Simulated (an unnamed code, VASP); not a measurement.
# Te2Mo in two plane-wave programs, part 2 of 3

Aim: how closely do two programs agree when they are given the same cell, functional and k mesh? The cell is taken from a series of runs on this material, whose earlier steps may have relaxed, scaled, displaced or heated it; both programs get it as it stands.

VASP 6.6.1 and the unnamed code.

So far: Starting point; the unnamed code: zone-centre phonons, PBEsol, pair 1.

**3. VASP: zone-centre phonons, PBEsol, pair 1**

Level of this step: PBEsol, no spin polarisation; plane waves and PAW (Mo_sv, Te) (VASP).

The same cell, functional and mesh now go to VASP, with its own data sets.

Lines of VASP's logs that name or quote its potential files are left out.

Input file INCAR:

```
SYSTEM = Te2Mo
PREC = Accurate
ENCUT = 500
EDIFF = 1E-08
NELM = 120
ISMEAR = 0
SIGMA = 0.01
LREAL = .FALSE.
ALGO = Normal
GGA = PS
NBANDS = 19
LASPH = .TRUE.
LORBIT = 11
LWAVE = .FALSE.
LCHARG = .FALSE.
ISIF = 2
LDIPOL = .TRUE.
IDIPOL = 3
DIPOL = 0.5 0.5 0.323
LVHAR = .TRUE.
IBRION = 8
GGA_COMPAT = .FALSE.
EFERMI = MIDGAP
NELMDL = -8
KPAR = 2
```

Input file POSCAR:

```
Te2Mo
1.0
    3.4909760873      0.0000000000      0.0000000000
   -1.7454880436      3.0837394552      0.0000000000
    0.0000000000      0.0000000000     31.0000000000
Mo Te
1 2
Direct
    0.3343631011      0.6687262023      0.3225806452
    0.6661517827      0.3323035655      0.3803205025
    0.6661517827      0.3323035655      0.2648407879
```

Input file KPOINTS:

```
Automatic mesh
0
Gamma
9 9 1
0 0 0
```

The projector-augmented-wave data sets are Mo_sv and Te (PBE family, release 64).

On the command line:

```bash
$ mpirun -np 2 vasp_std
```

Numbers of over 12 decimals in the logs are rounded to 6 here.

Log:

```text
[banner, memory and clock lines left out]
running    2 mpi-ranks, on    1 nodes
 distrk:  each k-point on    1 cores,    2 groups
 distr:  one band on    1 cores,    1 groups

 POSCAR found type information on POSCAR MoTe
 POSCAR found :  2 types and       3 ions
|                                                                             |
|               ----> ADVICE to this user running VASP <----                  |
|                                                                             |
|     You enforced a specific xc type in the INCAR file but a different       |
|     [... a line on the potential file left out ...]
|     I HOPE YOU KNOW WHAT YOU ARE DOING!                                     |
|                                                                             |

 LDA part: xc-table for (Slater+PW92), standard interpolation
 POSCAR, INCAR and KPOINTS ok, starting setup
 FFT: planning ... GRIDC
 FFT: planning ... GRID_SOFT
 FFT: planning ... GRID
 WAVECAR not read
 entering main loop
       N       E                     dE             d eps       ncg     rms          rms(c)
DAV:   1     0.130296632102E+03    0.13030E+03   -0.11894E+04  1350   0.962E+02
DAV:   2    -0.925868003818E+01   -0.13956E+03   -0.13736E+03  1353   0.190E+02
DAV:   3    -0.201509286649E+02   -0.10892E+02   -0.10825E+02  1347   0.469E+01
[... 8 lines left out ...]
DAV:  12    -0.196088703354E+02   -0.23543E-02   -0.10933E-01  1201   0.178E+00    0.897E-01
DAV:  13    -0.196020503734E+02    0.68200E-02   -0.32903E-02  1056   0.105E+00    0.222E-01
DAV:  14    -0.196019921376E+02    0.58236E-04   -0.11963E-03  1197   0.211E-01    0.942E-02
[...]
DAV:  24    -0.196028442611E+02   -0.27412E-05   -0.47946E-08  1015   0.793E-04    0.364E-04
DAV:  25    -0.196028456687E+02   -0.14076E-05   -0.12471E-08   950   0.310E-04    0.186E-04
DAV:  26    -0.196028466465E+02   -0.97780E-06   -0.82234E-09   840   0.231E-04    0.194E-04
DAV:  27    -0.196028468728E+02   -0.22629E-06    0.20705E-09   902   0.119E-04    0.183E-04
DAV:  28    -0.196028470155E+02   -0.14278E-06    0.17095E-09   735   0.172E-04    0.732E-05
DAV:  29    -0.196028470263E+02   -0.10765E-07    0.30579E-09   662   0.357E-05    0.562E-05
DAV:  30    -0.196028470390E+02   -0.12692E-07    0.30471E-09   614   0.253E-05    0.114E-05
DAV:  31    -0.196028470406E+02   -0.15989E-08    0.31142E-09   592   0.124E-05
   1 F= -.19602847E+02 E0= -.19602847E+02  d E =0.000000E+00
 Linear response reoptimize wavefunctions to high precision
DAV:   1    -0.196028470418E+02   -0.11664E-08    0.31108E-09   616   0.888E-06
DAV:   2    -0.196028470418E+02   -0.65484E-10    0.31025E-09   607   0.314E-06
DAV:   3    -0.196028470418E+02    0.25466E-10    0.31159E-09   598   0.156E-06
 Linear response DOF=           6
 Linear response progress:
  Degree of freedom:   1/  6
       N       E                     dE             d eps       ncg     rms          rms(c)
RMM:   1    -0.778961300633E+00   -0.77896E+00    0.42507E+00  1673   0.208E+01
RMM:   2    -0.577805947347E+00    0.20116E+00   -0.30722E-01  2351   0.366E+00    0.131E-01
RMM:   3    -0.578082016925E+00   -0.27607E-03   -0.66529E-03  2964   0.521E-01    0.670E-02
RMM:   4    -0.577393008596E+00    0.68901E-03   -0.52114E-04  3368   0.140E-01    0.273E-02
RMM:   5    -0.577213387244E+00    0.17962E-03   -0.74590E-05  3444   0.435E-02    0.488E-03
[...]
RMM:   3    -0.580957901973E+00   -0.28416E-03   -0.64441E-03  1782   0.514E-01    0.664E-02
RMM:   4    -0.580306641570E+00    0.65126E-03   -0.54431E-04  2029   0.141E-01    0.270E-02
RMM:   5    -0.580136641228E+00    0.17000E-03   -0.80651E-05  2002   0.425E-02    0.635E-03
[... 7 lines left out ...]
RMM:  13    -0.580200650263E+00    0.72731E-07   -0.40835E-08  1969   0.151E-04    0.223E-05
RMM:  14    -0.580200701848E+00   -0.51585E-07   -0.98155E-08  2194   0.988E-05    0.185E-05
RMM:  15    -0.580200814331E+00   -0.11248E-06   -0.21821E-08  1988   0.750E-05    0.126E-05
[...]
RMM:   9    -0.692824442167E+00   -0.80005E-04    0.35435E-06  1773   0.669E-03    0.385E-03
RMM:  10    -0.692980460658E+00   -0.15602E-03   -0.73152E-06  1642   0.852E-03    0.333E-03
RMM:  11    -0.692982025679E+00   -0.15650E-05    0.15371E-06  1877   0.235E-03    0.126E-03
RMM:  12    -0.693027277960E+00   -0.45252E-04    0.75958E-07  1670   0.413E-03    0.941E-04
RMM:  13    -0.693035545388E+00   -0.82674E-05   -0.20101E-07  1776   0.151E-03    0.972E-04
RMM:  14    -0.693043821833E+00   -0.82764E-05    0.19213E-06  1835   0.153E-03    0.278E-04
[...]
RMM:  21    -0.693027324567E+00    0.11176E-06    0.10585E-07  1789   0.568E-05    0.454E-06
RMM:  22    -0.693027372925E+00   -0.48358E-07    0.51228E-08  1815   0.424E-05    0.266E-06
RMM:  23    -0.693027518109E+00   -0.14518E-06    0.12943E-07  1711   0.420E-05    0.133E-06
RMM:  24    -0.693027612164E+00   -0.94055E-07    0.47851E-08  1644   0.393E-05    0.870E-07
RMM:  25    -0.693027721544E+00   -0.10938E-06    0.41156E-08  1639   0.390E-05    0.489E-07
RMM:  26    -0.693027797502E+00   -0.75958E-07    0.39376E-08  1494   0.386E-05    0.525E-07
RMM:  27    -0.693027815792E+00   -0.18290E-07    0.11292E-08  1207   0.380E-05    0.513E-07
RMM:  28    -0.693027823759E+00   -0.79668E-08    0.62172E-08  1240   0.381E-05    0.239E-07
 first order change of Fermi-energy  -0.64129E-01
 force on displaced ion       1 direction 3 :   0.000   0.001 -48.459
 Linear response progress:
  Degree of freedom:   4/  6
       N       E                     dE             d eps       ncg     rms          rms(c)
RMM:   1    -0.404116062253E-01   -0.40412E-01   -0.77963E-03  3851   0.947E-01
RMM:   2    -0.370185518661E-01    0.33931E-02   -0.41062E-03  2649   0.305E-01    0.754E-02
RMM:   3    -0.370656327021E-01   -0.47081E-04   -0.26690E-04  2678   0.768E-02    0.431E-02
RMM:   4    -0.370668607179E-01   -0.12280E-05   -0.18062E-05  2733   0.236E-02    0.262E-02
RMM:   5    -0.370724574083E-01   -0.55967E-05   -0.61747E-06  2597   0.161E-02    0.296E-03
RMM:   6    -0.370652608841E-01    0.71965E-05   -0.42697E-07  2830   0.408E-03    0.825E-04
RMM:   7    -0.370630341954E-01    0.22267E-05    0.12073E-07  2877   0.115E-03    0.660E-04
RMM:   8    -0.370626877080E-01    0.34649E-06   -0.65309E-09  2709   0.341E-04    0.435E-04
RMM:   9    -0.370623629300E-01    0.32478E-06    0.15470E-08  2654   0.209E-04    0.440E-05
RMM:  10    -0.370623942197E-01   -0.31290E-07   -0.55475E-09  3008   0.704E-05    0.255E-05
RMM:  11    -0.370623869232E-01    0.72966E-08    0.12622E-08  2860   0.292E-05    0.815E-06
 first order change of Fermi-energy  -0.18204E-03
 force on displaced ion       2 direction 1 :  -6.896  -0.002   0.000
 Linear response progress:
  Degree of freedom:   5/  6
       N       E                     dE             d eps       ncg     rms          rms(c)
RMM:   1    -0.410092349157E-01   -0.41009E-01   -0.62161E-03  2333   0.953E-01
RMM:   2    -0.376037605098E-01    0.34055E-02   -0.42315E-03  1622   0.307E-01    0.757E-02
RMM:   3    -0.376484970832E-01   -0.44737E-04   -0.26281E-04  1611   0.781E-02    0.438E-02
[... 7 lines left out ...]
RMM:  11    -0.376486474896E-01    0.42378E-07    0.40432E-09  1713   0.278E-05    0.956E-06
RMM:  12    -0.376486341942E-01    0.13295E-07   -0.63428E-09  1737   0.203E-05    0.262E-06
RMM:  13    -0.376486355580E-01   -0.13638E-08    0.12617E-08  1604   0.145E-05    0.144E-06
 first order change of Fermi-energy  -0.11217E-01
 force on displaced ion       2 direction 2 :  -0.000  -6.803   0.195
 Linear response progress:
  Degree of freedom:   6/  6
       N       E                     dE             d eps       ncg     rms          rms(c)
RMM:   1    -0.116749996153E+00   -0.11675E+00   -0.22292E-02  2461   0.164E+00
RMM:   2    -0.851031016247E-01    0.31647E-01   -0.13389E-02  1632   0.550E-01    0.325E-01
RMM:   3    -0.802761250204E-01    0.48270E-02   -0.20751E-02  1609   0.431E-01    0.226E-01
[... 8 lines left out ...]
RMM:  12    -0.790260015455E-01   -0.28093E-04   -0.75087E-07  1639   0.165E-03    0.339E-04
RMM:  13    -0.790263360262E-01   -0.33448E-06   -0.22541E-07  1691   0.871E-04    0.232E-04
RMM:  14    -0.790288113374E-01   -0.24753E-05   -0.15009E-07  1695   0.725E-04    0.194E-04
[...]
RMM:  19    -0.790248107703E-01    0.25736E-06    0.30763E-08  1784   0.426E-05    0.131E-05
RMM:  20    -0.790246567456E-01    0.15402E-06   -0.16045E-08  1679   0.347E-05    0.381E-06
RMM:  21    -0.790246668954E-01   -0.10150E-07   -0.53563E-09  1568   0.245E-05    0.414E-06
RMM:  22    -0.790247256278E-01   -0.58732E-07   -0.21102E-08  1559   0.226E-05    0.191E-06
RMM:  23    -0.790247561749E-01   -0.30547E-07   -0.78620E-09  1333   0.196E-05    0.901E-07
RMM:  24    -0.790248063318E-01   -0.50157E-07   -0.18291E-08  1435   0.198E-05    0.114E-06
RMM:  25    -0.790248302636E-01   -0.23932E-07   -0.36123E-09  1146   0.191E-05    0.325E-07
RMM:  26    -0.790248343058E-01   -0.40422E-08   -0.21834E-08  1011   0.188E-05    0.287E-07
 first order change of Fermi-energy   0.12333E+01
 force on displaced ion       2 direction 3 :   0.000   0.196  -7.054
 Linear response finished
```

From OUTCAR (step 3):

```text
ion  position               nearest neighbor table
   1  0.334  0.669  0.323-   2 2.71   3 2.71   2 2.71   3 2.71   2 2.72   3 2.72
   2  0.666  0.332  0.380-   1 2.71   1 2.71   1 2.72   3 3.58
   3  0.666  0.332  0.265-   1 2.71   1 2.71   1 2.72   2 3.58

  LATTYP: Found a base centered orthorhombic cell.
 ALAT       =     3.4909760873
 B/A-ratio  =     1.7666918238
 C/A-ratio  =     8.8800379105

 Subroutine GETGRP returns: Found  4 space group operations
 (whereof  2 operations were pure point group operations)

The static configuration has the point symmetry C_1h.
 The point group associated with its full space group is C_2v.

 Found     25 irreducible k-points:

   k-points           NKPTS =     25   k-points in BZ     NKDIM =     25   number of bands    NBANDS=     19

   dimension x,y,z NGX =    28 NGY =   28 NGZ =  240
   dimension x,y,z NGXF=    56 NGYF=   56 NGZF=  480

   ENCUT  =  500.0 eV  36.75 Ry    6.06 a.u.   6.36  6.46 56.52*2*pi/ulx,y,z

   NELECT =      26.0000    total number of electrons

 k-points in reciprocal lattice and weights: Automatic mesh
   0.00000000  0.00000000  0.00000000       0.012
   0.11111111  0.00000000  0.00000000       0.049
   0.22222222  0.00000000  0.00000000       0.049
   0.33333333  0.00000000  0.00000000       0.049
   0.44444444  0.00000000  0.00000000       0.049
   0.00000000  0.11111111  0.00000000       0.025
   0.11111111  0.11111111  0.00000000       0.049
   0.22222222  0.11111111  0.00000000       0.049
   0.33333333  0.11111111  0.00000000       0.049
[...]
0.00000000  0.44444444  0.00000000       0.025
   0.11111111  0.44444444  0.00000000       0.025

 dipolmoment           0.000000      0.000000      0.000000 electrons x Angstroem

 average (electrostatic) potential at core
       1 -83.2220       2 -95.9201       3 -95.9201

  Total       -0.2009093     -1.1005690      0.1016182     -0.0000000      0.0000000      0.0000000
  in kB       -0.9645492     -5.2837423      0.4878607     -0.0000000      0.0000000      0.0000000
  external PRESSURE =      -1.9201436 kB  Pullay stress =       0.0000000 kB

  energy-cutoff  :      500.00
  volume of cell :      333.72
      direct lattice vectors                 reciprocal lattice vectors
     3.490976087  0.000000000  0.000000000     0.286452836  0.162140806  0.000000000
    -1.745488044  3.083739455  0.000000000     0.000000000  0.324281612  0.000000000
     0.000000000  0.000000000 31.000000000     0.000000000  0.000000000  0.032258065

 POSITION                                       TOTAL-FORCE (eV/Angst)
 -----------------------------------------------------------------------------------
     -0.00000      2.06218     10.00000         0.000000      0.000737      0.000000
      1.74549      1.02474     11.78994        -0.000000     -0.000368      0.030718
      1.74549      1.02474      8.21006        -0.000000     -0.000368     -0.030718
 -----------------------------------------------------------------------------------
    total drift:                                0.000001     -0.000050      0.000015

 Eigenvectors and eigenvalues of the dynamical matrix
 ----------------------------------------------------

   1 f  =   11.578603 THz    72.750510 2PiTHz  386.220631 cm-1    47.885234 meV
             X         Y         Z           dx          dy          dz
     -0.000000  2.062177 10.000000     0.000000    0.000000    0.962636
      1.745488  1.024738 11.789936     0.000000    0.004465   -0.191431
      1.745488  1.024738  8.210064    -0.000000   -0.004465   -0.191431

   2 f  =    7.132693 THz    44.816030 2PiTHz  237.921020 cm-1    29.498434 meV
             X         Y         Z           dx          dy          dz
     -0.000000  2.062177 10.000000     0.852513    0.000000   -0.000000
      1.745488  1.024738 11.789936    -0.369609   -0.000000    0.000000
      1.745488  1.024738  8.210064    -0.369609   -0.000000   -0.000000

   3 f  =    7.072983 THz    44.440863 2PiTHz  235.929318 cm-1    29.251494 meV
             X         Y         Z           dx          dy          dz
     -0.000000  2.062177 10.000000     0.000000   -0.852346    0.000000
      1.745488  1.024738 11.789936    -0.000000    0.369252   -0.020148
      1.745488  1.024738  8.210064    -0.000000    0.369252    0.020148

   4 f  =    5.209208 THz    32.730417 2PiTHz  173.760465 cm-1    21.543542 meV
             X         Y         Z           dx          dy          dz
     -0.000000  2.062177 10.000000    -0.000000    0.024191    0.000000
      1.745488  1.024738 11.789936     0.000000   -0.010647   -0.706820
      1.745488  1.024738  8.210064     0.000000   -0.010647    0.706820

   5 f  =    3.538077 THz    22.230392 2PiTHz  118.017537 cm-1    14.632303 meV
             X         Y         Z           dx          dy          dz
     -0.000000  2.062177 10.000000    -0.000000   -0.000000   -0.000000
      1.745488  1.024738 11.789936     0.707107    0.000000   -0.000000
      1.745488  1.024738  8.210064    -0.707107   -0.000000   -0.000000

   6 f  =    3.522677 THz    22.133635 2PiTHz  117.503870 cm-1    14.568617 meV
             X         Y         Z           dx          dy          dz
     -0.000000  2.062177 10.000000     0.000000    0.000000    0.008569
      1.745488  1.024738 11.789936     0.000000   -0.707063    0.005053
      1.745488  1.024738  8.210064    -0.000000    0.707063    0.005053

   7 f/i=    0.000022 THz     0.000140 2PiTHz    0.000746 cm-1     0.000092 meV
             X         Y         Z           dx          dy          dz
     -0.000000  2.062177 10.000000     0.522706    0.000000   -0.000000
      1.745488  1.024738 11.789936     0.602818    0.000000   -0.000000
      1.745488  1.024738  8.210064     0.602818    0.000000    0.000000

   8 f/i=    0.002646 THz     0.016627 2PiTHz    0.088269 cm-1     0.010944 meV
             X         Y         Z           dx          dy          dz
     -0.000000  2.062177 10.000000     0.000000   -0.522418    0.000000
      1.745488  1.024738 11.789936     0.000000   -0.602943    0.000142
      1.745488  1.024738  8.210064     0.000000   -0.602943   -0.000142

   9 f/i=    3.278171 THz    20.597353 2PiTHz  109.348000 cm-1    13.557418 meV
             X         Y         Z           dx          dy          dz
     -0.000000  2.062177 10.000000    -0.000000   -0.000000   -0.270663
      1.745488  1.024738 11.789936    -0.000000   -0.006505   -0.680682
      1.745488  1.024738  8.210064     0.000000    0.006505   -0.680682

 ELASTIC MODULI CONTR FROM IONIC RELAXATION (kBar)
 Direction    XX          YY          ZZ          XY          YZ          ZX
 --------------------------------------------------------------------------------
 XX         -69.6778    -44.6264   -154.9539     -0.0000     -0.0000     -0.0000
 YY         -44.6264    -72.8462   -160.5445     -0.0000      0.0000     -0.0000
 ZZ        -154.9539   -160.5445   -429.4925     -0.0000     -0.0000     -0.0000
 XY          -0.0000     -0.0000     -0.0000    -14.4938      0.0000      0.0000
 YZ          -0.0000      0.0000     -0.0000      0.0000   -214.3139     -0.0000
 ZX          -0.0000     -0.0000     -0.0000      0.0000     -0.0000   -163.6448
 --------------------------------------------------------------------------------

 vacuum level on the upper side and lower side of the slab         2.879         2.879
```

This run has no spin polarisation, so a moment on Mo, if there is one, isn't seen. The gap is read on the k-mesh alone, so it is an upper bound where the band edges lie off the mesh. Energies printed during the response cycles are not total energies of the cell. The PAW data sets were made with PBE, which is usual practice but a small mismatch for other functionals.

**4. Differences**

Known differences besides the potentials themselves: fixed occupations in the unnamed code, narrow Gaussian smearing in VASP; the unnamed code cuts the interaction across the vacuum, VASP repeats the sheet with a dipole correction (LDIPOL); the data sets hold 46 valence electrons in the unnamed code (on its PAW soft_1 files) and 26 in VASP; the cutoff is 420 eV in the unnamed code and 500 eV in VASP; the unnamed code makes its cores anew for this functional, VASP keeps those of its PBE data sets. Total energies have different zeros and are not compared.

Both answers:

| quantity | unnamed code | VASP | difference |
| --- | --- | --- | --- |
| frequency 1 of the sorted lists (cm⁻¹) | 0.0 | -109.3 | +109.3 |

That frequency is where the two lists differ most. Here are all the zone-centre modes by rising frequency (cm⁻¹; imaginary ones negative). Three are rigid translations and should lie at zero:

```csv
program,modes
unnamed code,"0.0, 0.0, 0.0, 117.4, 117.9, 173.1, 235.7, 237.9, 293.8"
VASP,"-109.3, -0.1, 0.0, 117.5, 118.0, 173.8, 235.9, 237.9, 386.2"
```

Not compared: the zone-centre modes one by one (VASP has an acoustic mode far from zero). Where the cell holds vacuum, a pressure given here is an average over it and none of the material.

**5. What the set-up changes**

Further runs change the set-up of one program: the unnamed code's method, potentials or start, or VASP's data sets, cutoff or form of LDA. The table gives that difference for each run.

```
                                                           run  frequency 1 of the sorted lists (cm⁻¹)
                                                      as above                                     109
VASP with the data sets Mo and Te_sv_GW and a cutoff of 600 eV                                     342
```

**Correction: the dipole correction in a response run**

The input of VASP's phonon run in step 3 combines linear response (IBRION = 8) with the dipole correction (LDIPOL). VASP doesn't warn of that, but in this version the combination can spoil the modes that move atoms along the normal. The modes show it: a free slab can be moved in any direction at no cost, so three of them must be zero, yet only two lie within 10 cm⁻¹ of zero.

The rerun leaves the dipole correction out. Changes to INCAR:

```diff
-LDIPOL = .TRUE.
-IDIPOL = 3
-DIPOL = 0.5 0.5 0.323
-LVHAR = .TRUE.
-KPAR = 2
+KPAR = 8
```

KPAR shares the k points among the ranks. Before and after:

| run | LDIPOL |
| --- | --- |
| first run | on |
| rerun | off |
| finite displacements | on |

The modes in cm⁻¹, with imaginary ones negative and each column sorted, so that a row need not be the same vibration throughout:

| no. | first run | rerun | finite displacements | unnamed code, unchanged |
| --- | --- | --- | --- | --- |
| 1 | -109.3 | -0.1 | 0.0 | 0.0 |
| 2 | -0.1 | 0.0 | 0.0 | 0.0 |
| 3 | 0.0 | 0.0 | 0.0 | 0.0 |
| 4 | 117.5 | 117.5 | 117.5 | 117.4 |
| 5 | 118.0 | 118.0 | 118.0 | 117.9 |
| 6 | 173.8 | 173.8 | 173.8 | 173.1 |
| 7 | 235.9 | 235.9 | 235.9 | 235.7 |
| 8 | 237.9 | 237.9 | 237.9 | 237.9 |
| 9 | 386.2 | 294.7 | 294.8 | 293.8 |

Finite displacements (IBRION = 6) are an independent check, and do work with the dipole correction. Row by row, the rerun and that check differ by at most 0.1 cm⁻¹. The first run was on 2 MPI ranks of Intel Xeon Platinum 8488C (Sapphire Rapids), shared host. The new runs used another build of VASP 6.6.1, on 8 MPI ranks of AMD EPYC (Zen 4) in a virtual machine, shared host.

The same test was made on these other runs of the study (modes are numbered from the lowest):

| run | quantity | first | rerun |
| --- | --- | --- | --- |
| PBEsol phonon run, Mo + Te_sv_GW | mode 1 (cm⁻¹) | -341.6 | -2.5 |
|  | mode 9 (cm⁻¹) | 591.8 | 293.6 |

The run with the data sets Mo and Te_sv_GW had the dipole correction on too, so the difference in frequency given for it above doesn't measure what the data sets change. Leaving the correction out isn't enough on that run's build of VASP, whose linear response has a second fault on this input. The rerun's build doesn't show it. Row by row, its rerun and the unnamed code differ by at most 4.6 cm⁻¹.

Row by row, the first run and the rerun differ most at no. 1 (-109.3 against -0.1 cm⁻¹) and no. 9 (386.2 against 294.7 cm⁻¹). Row by row, the rerun and the unnamed code differ by at most 1.0 cm⁻¹. These values supersede the first ones. Other numbers and conclusions that rest on the first run may be off too.

(Part 2 of 3 ends here.)

[Lines on the potential files, build, host, timing and source positions are cut from VASP's logs without a mark.]

[Logs are printed without paths, hosts, clocks, repeated set-up lines and the standing remarks that a program may print on its own settings, such as how far it seeks lower states.]

[Hosts, paths, dates, database ids (printed as entryN), source tags and the programs' standing remarks are cut or masked in the printed files.]

[VASP runs that did not converge can be left out without a line of their own.]
